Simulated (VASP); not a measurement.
# PbSeO in VASP: relaxation of cell and atoms with PBE

Aim: the relaxation of cell and atoms of PbSeO with PBE.

Program: VASP 6.6.1. These are calculated values, not measurements. Logs are shortened: lines on timing, memory, paths and dates and some standing lists are left out, and cuts for length are marked.

**1. The cell of the first run**

The cell holds a slab with vacuum, 3 atoms: a = 3.166 Å, b = 3.166 Å, c = 18.000 Å, α = 90.00°, β = 90.00°, γ = 120.00°.

**2. Relaxation of cell and atoms, PBE**

The input, INCAR:

```
PREC = Accurate ; ENCUT = 800
EDIFF = 1E-7 ; ISMEAR = -1
SIGMA = 0.02 ; LREAL = F
LASPH = T ; NELM = 300
ALGO = Normal ; ISIF = 3
LWAVE = F ; LCHARG = F
LDIPOL = T ; IDIPOL = 3
DIPOL = 0.5 0.5 0.500 ; GGA = PE
IBRION = 2 ; NSW = 80
EDIFFG = -0.005 ; GGA_COMPAT = F
NELMIN = 4 ; NELMDL = -8
AMIX = 0.1 ; BMIX = 1E-4
AMIX_MAG = 0.4 ; BMIX_MAG = 1E-4
KPAR = 4
```

The input, KPOINTS:

```
regular mesh
0
Gamma
  12 12 1
```

The input, POSCAR:

```
PbSeO
1.0
    3.1664408350      0.0000000000      0.0000000000
   -1.5832204175      2.7422182027      0.0000000000
    0.0000000000      0.0000000000     18.0000000000
Pb O Se
1 1 1
Direct
    0.3333333333      0.6666666667      0.5000000000
    0.6666666667      0.3333333333      0.5858789728
    0.6666666667      0.3333333333      0.4141210272
```

Potentials or basis: VASP PAW PBE potentials, release 64 (Pb_d, O, Se).

On the command line:

```console
> cat potpaw_PBE.64/Pb_d/POTCAR potpaw_PBE.64/O/POTCAR potpaw_PBE.64/Se/POTCAR > POTCAR
> mpirun -np 4 vasp_std > vasp.out
```

OUTCAR:

```text
PREC = Accurate
   ENCUT = 800
   EDIFF = 1E-7
   ISMEAR = -1
   LREAL = F
   LASPH = T
   NELM = 300
   ISIF = 3
   GGA = PE
   IBRION = 2
   NSW = 80
   EDIFFG = -0.005
   NELMIN = 4
   NELMDL = -8
   AMIX = 0.1
   AMIX_MAG = 0.4

 ion  position               nearest neighbor table
   1  0.333  0.667  0.500-   2 2.39   3 2.39   2 2.39   3 2.39   2 2.39   3 2.39
   2  0.667  0.333  0.586-   1 2.39   1 2.39   1 2.39
   3  0.667  0.333  0.414-   1 2.39   1 2.39   1 2.39

  LATTYP: Found a hexagonal cell.
 ALAT       =     3.1664408350
 C/A-ratio  =     5.6846159262

  Lattice vectors:

 A1 = (   3.1664408350,   0.0000000000,   0.0000000000)
 A2 = (  -1.5832204175,   2.7422182027,   0.0000000000)
 A3 = (   0.0000000000,   0.0000000000,  18.0000000000)

Analysis of symmetry for initial positions (statically):
=====================================================================
 Subroutine PRICEL returns:
 Original cell was already a primitive cell.

 Routine SETGRP: Setting up the symmetry group for a
 hexagonal supercell.

 Subroutine GETGRP returns: Found  6 space group operations
 (whereof  6 operations were pure point group operations)
 out of a pool of 24 trial point group operations.

The static configuration has the point symmetry C_3v.

Analysis of symmetry for dynamics (positions and initial velocities):
=====================================================================
 Subroutine PRICEL returns:
 Original cell was already a primitive cell.

 Routine SETGRP: Setting up the symmetry group for a
 hexagonal supercell.

 Subroutine GETGRP returns: Found  6 space group operations
 (whereof  6 operations were pure point group operations)
 out of a pool of 24 trial point group operations.

The dynamic configuration has the point symmetry C_3v.

 Subroutine INISYM returns: Found  6 space group operations
 (whereof  6 operations are pure point group operations),
 and found     1 'primitive' translations

----------------------------------------------------------------------------------------

                                     Primitive cell

  volume of cell :     156.2953

  direct lattice vectors                    reciprocal lattice vectors
     3.166440835  0.000000000  0.000000000     0.315811996  0.182334141  0.000000000
    -1.583220417  2.742218203  0.000000000     0.000000000  0.364668282  0.000000000
     0.000000000  0.000000000 18.000000000     0.000000000  0.000000000  0.055555556

  length of vectors
     3.166440835  3.166440835 18.000000000     0.364668282  0.364668282  0.055555556

  position of ions in fractional coordinates (direct lattice)
     0.333333333  0.666666667  0.500000000
     0.666666667  0.333333333  0.585878973
     0.666666667  0.333333333  0.414121027

  ion indices of the primitive-cell ions
   primitive index   ion index
                 1           1
                 2           2
                 3           3

----------------------------------------------------------------------------------------

 KPOINTS: regular mesh

Automatic generation of k-mesh.
 Grid dimensions read from file:
 generate k-points for:   12   12    1

 Generating k-lattice:

  Cartesian coordinates                     Fractional coordinates (reciprocal lattice)
     0.026317666  0.015194512  0.000000000     0.083333333 -0.000000000  0.000000000
     0.000000000  0.030389023  0.000000000     0.000000000  0.083333333  0.000000000
     0.000000000  0.000000000  0.055555556     0.000000000  0.000000000  1.000000000

  Length of vectors
     0.030389023  0.030389023  0.055555556

  Shift w.r.t. Gamma in fractional coordinates (k-lattice)
     0.000000000  0.000000000  0.000000000

 Subroutine IBZKPT returns following result:
 ===========================================

 Found     19 irreducible k-points:

 Following reciprocal coordinates:
            Coordinates               Weight
  0.000000  0.000000  0.000000      1.000000
  0.083333 -0.000000  0.000000      6.000000
  0.166667  0.000000  0.000000      6.000000
  0.250000 -0.000000  0.000000      6.000000
  0.333333  0.000000  0.000000      6.000000
  0.416667  0.000000  0.000000      6.000000
[... 11 lines left out ...]
  0.333333  0.250000  0.000000     12.000000
  0.333333  0.333333  0.000000      2.000000
   k-points           NKPTS =     19   k-points in BZ     NKDIM =     19   number of bands    NBANDS=     17
   number of dos      NEDOS =    301   number of ions     NIONS =      3
   total plane-waves  NPLWV = 151200
   dimension x,y,z NGX =    30 NGY =   30 NGZ =  168
   dimension x,y,z NGXF=    60 NGYF=   60 NGZF=  336
   ions per type =               1   1   1
   NGX,Y,Z   is equivalent  to a cutoff of  15.75, 15.75, 15.52 a.u.
   NGXF,Y,Z  is equivalent  to a cutoff of  31.50, 31.50, 31.03 a.u.
 SYSTEM =  unknown system
   PREC   = accura    normal or accurate (medium, high low for compatibility)
   ISTART =      0    job   : 0-new  1-cont  2-samecut
   ICHARG =      2    charge: 1-file 2-atom 10-const
   ISPIN  =      1    spin polarized calculation?
   LNONCOLLINEAR =      F non collinear calculations
   LSORBIT =      F    spin-orbit coupling
   LASPH  =      T    aspherical Exc in radial PAW
   ENCUT  =  800.0 eV  58.80 Ry    7.67 a.u.   7.30  7.30 41.51*2*pi/ulx,y,z
   NELM   =    300;   NELMIN=  4; NELMDL= -8     # of ELM steps
   EDIFF  = 0.1E-06   stopping-criterion for ELM
   LREAL  =      F    real-space projection
   EDIFFG = -.5E-02   stopping-criterion for IOM
   NSW    =     80    number of steps for IOM
   IBRION =      2    ionic relax: 0-MD 1-quasi-New 2-CG
   NFREE  =      1    steps in history (QN), initial steepest desc. (CG)
   ISIF   =      3    stress and relaxation
   ISYM   =      2    0-nonsym 1-usesym 2-fastsym
   POTIM  = 0.5000    time-step for ionic-motion
   TEBEG  =    0.0;   TEEND  =   0.0 temperature during run
   PSTRESS=    0.0 pullay stress
   NELECT =      26.0000    total number of electrons
   NUPDOWN=      -1.0000    fix difference up-down
   EMIN   =  10.00;   EMAX   =-10.00  energy-range for DOS
   EFERMI =   0.00;   METHOD = LEGACY
   ISMEAR =    -1;   SIGMA  =   0.02  broadening in eV -4-tet -1-fermi 0-gaus
   EFERMI_NEDOS =   21; number of points for ismear=-14 and -15
   IALGO  =     38    algorithm
   IMIX   =      4    mixing-type and parameters
     AMIX     =   0.10;   BMIX     =  0.00
     AMIX_MAG =   0.40;   BMIX_MAG =  0.00
  volume/ion in A,a.u.               =      52.10       351.58
  Fermi-wavevector in a.u.,A,eV,Ry     =   0.900362  1.701438 11.029594  0.810652
  Thomas-Fermi vector in A             =   2.023311
   LORBIT       =      0    0 simple, 1 ext, 2 COOP (PROOUT), +10 PAW based schemes
   GGA     = PE    functional components
   LHFCALC =     F    Hartree Fock is set to
   AEXX    =    0.0000 exact exchange contribution
   IVDW    =     0    specifies the selected vdW correction
   LEPSILON=     F    determine dielectric tensor
   LRPA    =     F    only Hartree local field effects (RPA)
 conjugate gradient relaxation of ions
 non-spin polarized calculation
  energy-cutoff  :      800.00
  volume of cell :      156.30
 maximum number of plane-waves:      8093
 NGX is ok and might be reduce to    30
   NGX = 15   NGY = 15   NGZ = 83

--------------------------------------- Ionic step        1  -------------------------------------------

 number of electron      26.0000000 magnetization

 Free energy of the ion-electron system (eV)
  ---------------------------------------------------
  ext. energy  EPLUGINS =         0.00000000
  ---------------------------------------------------
  free energy    TOTEN  =        -8.46489851 eV

  energy without entropy =       -8.46411802  energy(sigma->0) =       -8.46450826

------------------------ aborting loop because EDIFF is reached ----------------------------------------

  FORCE on cell =-STRESS in cart. coord.  units (eV):
  Direction    XX          YY          ZZ          XY          YZ          ZX
  --------------------------------------------------------------------------------------
  -------------------------------------------------------------------------------------
  Total       17.2381491     17.2381491      8.5677859      0.0000000     -0.0000000      0.0000000
  in kB      176.7076382    176.7076382     87.8280616      0.0000000     -0.0000000      0.0000000
  external PRESSURE =     147.0811126 kB  Pullay stress =       0.0000000 kB
[... 92 lines left out ...]
  FREE ENERGIE OF THE ION-ELECTRON SYSTEM (eV)
  ---------------------------------------------------
  free  energy   TOTEN  =       -11.9813910149 eV

  energy  without entropy=      -11.9750165765  energy(sigma->0) =      -11.97820380

 dipolmoment          -0.000000     -0.000000     -0.006000 electrons x Angstroem

 dipolmoment           0.000000      0.000000      0.027697 electrons x Angstroem

 dipolmoment           0.000000     -0.000000     -0.005222 electrons x Angstroem

[... ionic steps 4 to 60 ...]

--------------------------------------- Ionic step       61  -------------------------------------------

 number of electron      26.0000002 magnetization

------------------------ aborting loop because EDIFF is reached ----------------------------------------
[... 69 lines left out ...]
--------------------------------------- Ionic step       63  -------------------------------------------

 number of electron      26.0000002 magnetization

 dipolmoment          -0.000000      0.000000      0.025745 electrons x Angstroem

 Free energy of the ion-electron system (eV)
  ---------------------------------------------------
  ext. energy  EPLUGINS =         0.00000000
  ---------------------------------------------------
  free energy    TOTEN  =       -12.22902811 eV

  energy without entropy =      -12.22339773  energy(sigma->0) =      -12.22621292

 E-fermi :  -2.0479     XC(G=0):  -4.5338

 val. band max:       -2.0607527489   @ k =   0.2500  -0.0000   0.0000
 cond. band min:      -2.0344937742   @ k =   0.4167   0.0833   0.0000
 fundamental gap:      0.0262589747
 Fermi energy:        -2.0479314459

 k-point     1 :       0.0000    0.0000    0.0000
  band No.  band energies     occupation
      1     -20.3076      2.00000
      2     -18.7403      2.00000
      3     -18.7403      2.00000
      4     -18.5292      2.00000
      5     -18.5292      2.00000
      6     -18.4680      2.00000
[... 359 lines left out ...]
      6     -17.3679      2.00000
[... 9 lines left out ...]
     16       3.4514      0.00000
     17       3.6977      0.00000

------------------------ aborting loop because EDIFF is reached ----------------------------------------

 vacuum level on the upper side and lower side of the slab       (xc-potential included)         0.095        -0.362

  FORCE on cell =-STRESS in cart. coord.  units (eV):
  Direction    XX          YY          ZZ          XY          YZ          ZX
  --------------------------------------------------------------------------------------
  -------------------------------------------------------------------------------------
  Total       -0.0075846     -0.0075846      0.0010319     -0.0000000      0.0000000     -0.0000000
  in kB       -0.0739778     -0.0739778      0.0100647     -0.0000000      0.0000000     -0.0000000
  external PRESSURE =      -0.0459637 kB  Pullay stress =       0.0000000 kB
[... 18 lines left out ...]
  FREE ENERGIE OF THE ION-ELECTRON SYSTEM (eV)
  ---------------------------------------------------
  free  energy   TOTEN  =       -12.2290281112 eV

  energy  without entropy=      -12.2233977276  energy(sigma->0) =      -12.22621292

 reached required accuracy - stopping structural energy minimisation

 vacuum level on the upper side and lower side of the slab         4.165         3.697
```

Run time: 26 min. Hardware: 4 MPI ranks of AMD EPYC 7R13 (Zen 3), shared host; peak memory 0.51 GiB.

Results:

| Quantity | Value |
| --- | --- |
| Free energy | -12.2290 eV |
| Relaxed cell | a = 3.560 Å, b = 3.560 Å, c = 14.968 Å, α = 90.00°, β = 90.00°, γ = 120.00° |
| Space group after relaxing (to 0.1 Å) | P3m1 (No. 156) |
| Energy gained by relaxing | 1254.7 meV/atom |
| Ionic steps | 63 |
| Band gap on the k mesh | zero (bands 13 and 14 overlap by 1.02 eV) |

Forces in eV/Å, atoms in the order of the input:
```
Pb   0.000  0.000  0.002
O    0.000  0.000  0.000
Se   0.000  0.000 -0.002
```

Step by step:
```csv
step,energy change (eV),largest force (eV/Å),pressure (GPa),volume (Å³)
1,0.0000,10.8105,14.71,156.30
3,-3.5165,1.4904,-1.40,215.28
5,-3.5184,1.5358,-1.16,211.13
7,-3.7292,0.2159,0.77,195.12
9,-3.7547,0.1418,0.17,201.02
11,-3.7584,0.0660,-0.06,203.99
13,-3.7588,0.0416,0.02,203.49
15,-3.7592,0.0378,0.03,203.74
17,-3.7597,0.0162,-0.02,204.62
19,-3.7598,0.0192,-0.03,204.57
21,-3.7598,0.0120,0.01,204.20
23,-3.7598,0.0104,0.00,204.19
25,-3.7599,0.0113,0.00,204.08
27,-3.7599,0.0030,-0.03,203.97
29,-3.7600,0.0045,-0.03,203.61
31,-3.7603,0.0078,-0.03,202.16
33,-3.7608,0.0167,0.02,196.41
35,-3.7609,0.0163,0.06,194.08
37,-3.7611,0.0216,0.04,193.20
39,-3.7614,0.0578,-0.02,189.27
41,-3.7622,0.0279,0.00,186.03
43,-3.7619,0.1553,0.17,171.32
45,-3.7630,0.0658,0.07,177.50
47,-3.7632,0.0574,0.00,174.53
49,-3.7633,0.0494,-0.05,172.42
51,-3.7637,0.0158,-0.10,166.96
53,-3.7641,0.0172,0.03,164.01
55,-3.7641,0.0189,0.05,163.91
57,-3.7641,0.0086,0.00,164.16
59,-3.7641,0.0079,0.00,164.18
61,-3.7641,0.0079,0.00,164.19
63,-3.7641,0.0024,0.00,164.26
```

Final structure:
```
Pb O Se
1.0
     3.55973    0.00000    0.00000
    -1.77986    3.08281    0.00000
     0.00000    0.00000   14.96844
Pb O Se
1 1 1
Direct
  0.33333 0.66667 0.52947
  0.66667 0.33333 0.59491
  0.66667 0.33333 0.37563
```

Levels at points of the mesh, in eV from the Fermi level:
```tsv
k point	band 10	band 11	band 12	band 13	band 14	band 15	band 16	band 17
(0.00, 0.00, 0.00)	-2.47	-1.70	-1.29	0.86	0.86	3.71	5.53	6.45
(0.50, 0.00, 0.00)	-3.49	-3.28	-1.07	-0.20	-0.16	2.44	5.22	6.78
```

Caveat: the relaxation moved the vacuum too, so the length across it says nothing of the material; a cell axis changed by over 15 % at a fixed basis, so the end point is rough; spin-orbit coupling is left out, which moves the levels of the heavy elements.

The gap in the log of VASP goes by the Fermi energy; the results here count the filled bands.

A second look at the settings:

A setting needs another look in the VASP run above. ISIF = 3 relaxes the whole cell, including the vector across the vacuum. That length has no physical value to relax to, so the relaxed volume means nothing, and if the vacuum shrinks the periodic images begin to interact. Only the in-plane vectors should relax.

So the calculation was run again with this line in the INCAR, all else as before:

```
LATTICE_CONSTRAINTS = .TRUE. .TRUE. .FALSE.
```

|  | first run | second run |
| --- | --- | --- |
| length of the vector across the vacuum (Å) | 14.968 | 18.000 |
| relaxed length of the first cell vector (Å) | 3.560 | 3.557 |
| relaxed length of the second cell vector (Å) | 3.560 | 3.557 |

The first run's third vector and volume are artefacts of the relaxation. The in-plane vectors differ by up to 0.003 Å between the runs.

Both runs used VASP 6.6.1, the later one in a build with local bug fixes that don't change this comparison. The second took 29 min on one core of an Intel Xeon 6975P-C, on a shared host.
